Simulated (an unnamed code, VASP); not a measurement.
# GaAs in two plane-wave programs, part 2 of 2

One calculation is typed for both programs; each brings its own data sets. How far apart do they land? The cell is taken from a series of VASP runs on this material, whose earlier steps may have relaxed, scaled or displaced it; both programs get it as it stands. Valence electrons are named where the data sets of a main pair hold unlike numbers.

VASP 6.6.1 and the unnamed code.

So far. Step 4 (Side by side): The walks stopped with 0.00 GPa left in the unnamed code and 0.01 GPa in VASP; each walk ends within a tolerance, so the volume difference is uncertain by about these residues over the bulk modulus, most in soft cells.

### 5. VASP: zone-centre phonons, r2SCAN

Level of this step: r2SCAN; plane waves and PAW (As, Ga_d) (VASP).

Second derivatives magnify differences that forces hide, and they need a tight electronic threshold.

Input file INCAR:

```
SYSTEM = GaAs
PREC = Accurate
ENCUT = 450
EDIFF = 1E-08
NELM = 100
ISMEAR = 0
SIGMA = 0.03
LREAL = .FALSE.
ALGO = Normal
METAGGA = R2SCAN
LASPH = .TRUE.
NBANDS = 15
LORBIT = 11
LWAVE = .FALSE.
LCHARG = .FALSE.
KPAR = 8
IBRION = 6
NFREE = 2
POTIM = 0.015
NSW = 1
ISIF = 2
```

Input file POSCAR:

```
GaAs
1.0
    0.0000000000      2.8337141355      2.8337141355
    2.8337141355      0.0000000000      2.8337141355
    2.8337141355      2.8337141355      0.0000000000
As Ga
1 1
Direct
    0.7500000000      0.7500000000      0.7500000000
    0.0000000000      0.0000000000      0.0000000000
```

Input file KPOINTS:

```
Automatic mesh
0
Gamma
10 10 10
0 0 0
```

The projector-augmented-wave data sets are As and Ga_d (PBE family, release 64).

Launch:

```
$ mpirun -np 8 vasp_std
```

Numbers of over 12 decimals in the logs are rounded to 6 here.

Output:

```text
[banner, memory and clock lines left out]
running    8 mpi-ranks, on    1 nodes
[...]
[... a notice as in an earlier step ...]

|                                                                             |
|               ----> ADVICE to this user running VASP <----                  |
|                                                                             |
|     You enforced a specific xc type in the INCAR file but a different       |
|     [... a line on the potential file left out ...]
|     I HOPE YOU KNOW WHAT YOU ARE DOING!                                     |
|                                                                             |

 LDA part: xc-table for (None), standard interpolation
 POSCAR, INCAR and KPOINTS ok, starting setup
[...]
entering main loop
       N       E                     dE             d eps       ncg     rms          rms(c)
DAV:   1     0.612046527555E+02    0.61205E+02   -0.86926E+03  1433   0.158E+03
DAV:   2    -0.228381809322E+02   -0.84043E+02   -0.80767E+02  1550   0.305E+02
DAV:   3    -0.290450725728E+02   -0.62069E+01   -0.61840E+01  1683   0.692E+01
DAV:   4    -0.291363847587E+02   -0.91312E-01   -0.91296E-01  1728   0.925E+00
[...]
DAV:  14    -0.270555728690E+02   -0.33000E-06   -0.93173E-09  1321   0.159E-03    0.806E-05
DAV:  15    -0.270555728049E+02    0.64087E-07   -0.70417E-10  1013   0.331E-04    0.384E-05
DAV:  16    -0.270555727955E+02    0.94169E-08   -0.21484E-10   964   0.213E-04
   1 F= -.27055573E+02 E0= -.27055573E+02  d E =-.978998E-22
[... from here on, the cycles between the ionic steps are left out ...]
   2 F= -.27054512E+02 E0= -.27054512E+02  d E =-.121814E-13
   3 F= -.27054509E+02 E0= -.27054509E+02  d E =-.483234E-15
   4 F= -.27054404E+02 E0= -.27054404E+02  d E =-.535993E-15
   5 F= -.27054406E+02 E0= -.27054406E+02  d E =-.583593E-14
 Finite differences progress:
  Degree of freedom:   2/  2
  Displacement:        2/  2
  Total:               4/  4
```

Parts of OUTCAR (step 5):

```text
  Total       -0.0034447      0.0044697      0.0044697      0.0000000      0.1005603      0.0000000
  in kB       -0.1212741      0.1573573      0.1573573      0.0000000      3.5402932      0.0000000
  external PRESSURE =       0.0644801 kB  Pullay stress =       0.0000000 kB

 POSITION                                       TOTAL-FORCE (eV/Angst)
 -----------------------------------------------------------------------------------
      4.25057      4.25057      4.25057        -0.147185      0.000000      0.000000
     -0.01500      0.00000      0.00000         0.147185      0.000000      0.000000
 -----------------------------------------------------------------------------------
    total drift:                                0.013699      0.000011      0.000013

  FREE ENERGIE OF THE ION-ELECTRON SYSTEM (eV)
  ---------------------------------------------------
  free  energy   TOTEN  =       -27.0544058801 eV

  energy  without entropy=      -27.0544058801  energy(sigma->0) =      -27.05440588

[... 1 part as in an earlier step ...]

[... 2 further parts left out ...]
[key lines of the parts left out:]
E-fermi :   3.7965
```

The last energy, forces, stress and levels in OUTCAR belong to the last displaced cell, not to the cell of POSCAR. The PAW data sets were made with PBE, which is usual practice but a small mismatch for other functionals.

Levels, forces or a CONTCAR printed for this step are those of its last displaced cell, not of the structure at rest.

### 6. The unnamed code: zone-centre phonons, r2SCAN

The same cell, functional, mesh and smearing now go to the unnamed code, which takes its cutoff from its data sets.

The cell is taken from a series of VASP runs on this material, whose earlier steps may have relaxed, scaled or displaced it; both programs get it as it stands.

Input file input.yaml:

```yaml
crystal:
  lattice:
    - [0.0, 2.8337141355, 2.8337141355]
    - [2.8337141355, 0.0, 2.8337141355]
    - [2.8337141355, 2.8337141355, 0.0]
  atoms:
    - { symbol: As, position: [0.75, 0.75, 0.75] }
    - { symbol: Ga, position: [0.0, 0.0, 0.0] }
hamiltonian:
  xc: r2scan
  pseudopotentials: { kind: paw }
kpoints:
  mp_grid: { grid: [10, 10, 10] }
scf:
  occupations: { method: gaussian, width: 0.03 }
phonons:
  method: dfpt
  qpoints: [[0, 0, 0]]
```

Launch:

```
$ dft run input.yaml --threads 4 --pin off --max-ram 9216MiB --backend cpu --events-out ev --progress --plain --runs-dir out
```

Output:

```text
[...]
Crystal: 2 atoms, lattice volume = 45.509 Å³
Basis set: ecut = 500 eV, 1139 PW (Γ), exchange–correlation on 150×150×150 points (125 copies of the dense FFT grid, shifted against one another)
Bands: 18, of which v1, the nominal top of the filled ones, is band 14 counted from 1 (13 counted from 0)
Symmetry: 24 space group operations
k-points: 171 of 1000 (irreducible under 4 space group operations, time reversal used)
[...]
ASR residual per site (eV/Å²): 7.27e-6 4.10e-5
  Γ frequencies (cm⁻¹): 0.00 0.00 0.00 265.03 265.03 265.03
  non-analytic LO–TO correction: not included (Born effective charges unavailable; polar crystals: no LO–TO splitting at Γ)
--- Phonons (arbitrary-q DFPT): 1 explicit q-point ---
  q = [0, 0, 0] (of the zone-centre solve; hermiticity 5.13e-6, symmetrization 4.57e-13): -0.00 -0.00 0.00 265.03 265.03 265.03
  sum rule: each row above includes the acoustic sum rule's correction from the zone centre's row sums; it moved no ω² by more than (0.40 cm⁻¹)²
[key lines of the parts left out:]
SCF converged after 9 iterations
Free energy (F): -8655.757312 eV
Fermi energy:    8.316966 eV
```

Wall time 37 s (4 threads of Arm Neoverse V1, shared host); peak memory 1.4 GiB; 2.4 min of CPU time.

### 7. Differences

What differs besides the data sets and the points named for the pairs above, as far as they apply: VASP keeps PBE cores, the unnamed code makes them for the functional; the data sets hold 28 valence electrons in the unnamed code (on its default PAW (the set named soft_2) files) and 18 in VASP; the cutoff is 500 eV in the unnamed code and 450 eV in VASP; VASP uses finite displacements, the unnamed code perturbation theory. Total energies have different zeros and are not compared.

Both answers:

```
                  quantity  unnamed  VASP  difference
optical mode 1 to 3 (cm⁻¹)   265.0  269.0     -1.47 %
```

Modes are paired by rising frequency, not by their patterns, so a pair may set unlike modes beside each other; they are those without the splitting of longitudinal modes.

### 8. Further runs

Further runs change the set-up of one program: the unnamed code's method, potentials or start, or VASP's data sets, cutoff or form of LDA. The table gives that difference for each run.

```
                              run  optical mode 1 to 3 (%)
                         as above                     -1.5
The unnamed code's all-electron LAPW method                     -1.4
```

The further unnamed-code run took 84 s on 4 threads of Arm Neoverse V1, shared host.

### 9. Outcome

```
difference in volume (relaxation of cell and atoms, LDA)                                                             : -0.32 %
r.m.s. difference of the optical zone-centre modes, each program's sorted by frequency (zone-centre phonons, r2SCAN) : 3.9 cm⁻¹
difference in optical mode 1 to 3 (zone-centre phonons, r2SCAN)                                                      : -1.5 %
```

What this shows: The difference in volume is -0.32 % (relaxation of cell and atoms, LDA), within the 1.2 % picked in this series as the mark of a large difference, as far as the stopping tolerances let one tell. The data sets hold unlike numbers of valence electrons (28 in the unnamed code and 18 in VASP), so part of the differences may come from the potentials. Among the rows given in per cent, the largest difference of the zone-centre phonons, r2SCAN pair is in optical mode 1 to 3, -1.5 %. For zone-centre phonons, r2SCAN, no further run moves any of the tabulated differences by more than a quarter of its size. How closely two codes agree says nothing of how well the functional describes the real material.

[Lines on the potential files, build, host, timing and source positions are cut from VASP's logs without a mark.]

[Logs are printed without paths, hosts, clocks, repeated set-up lines and the standing remarks that a program may print on its own settings, such as how far it seeks lower states.]

[Hosts, paths, dates, database ids (printed as entryN), source tags and the programs' standing remarks are cut or masked in the printed files.]

[VASP runs that did not converge can be left out without a line of their own.]
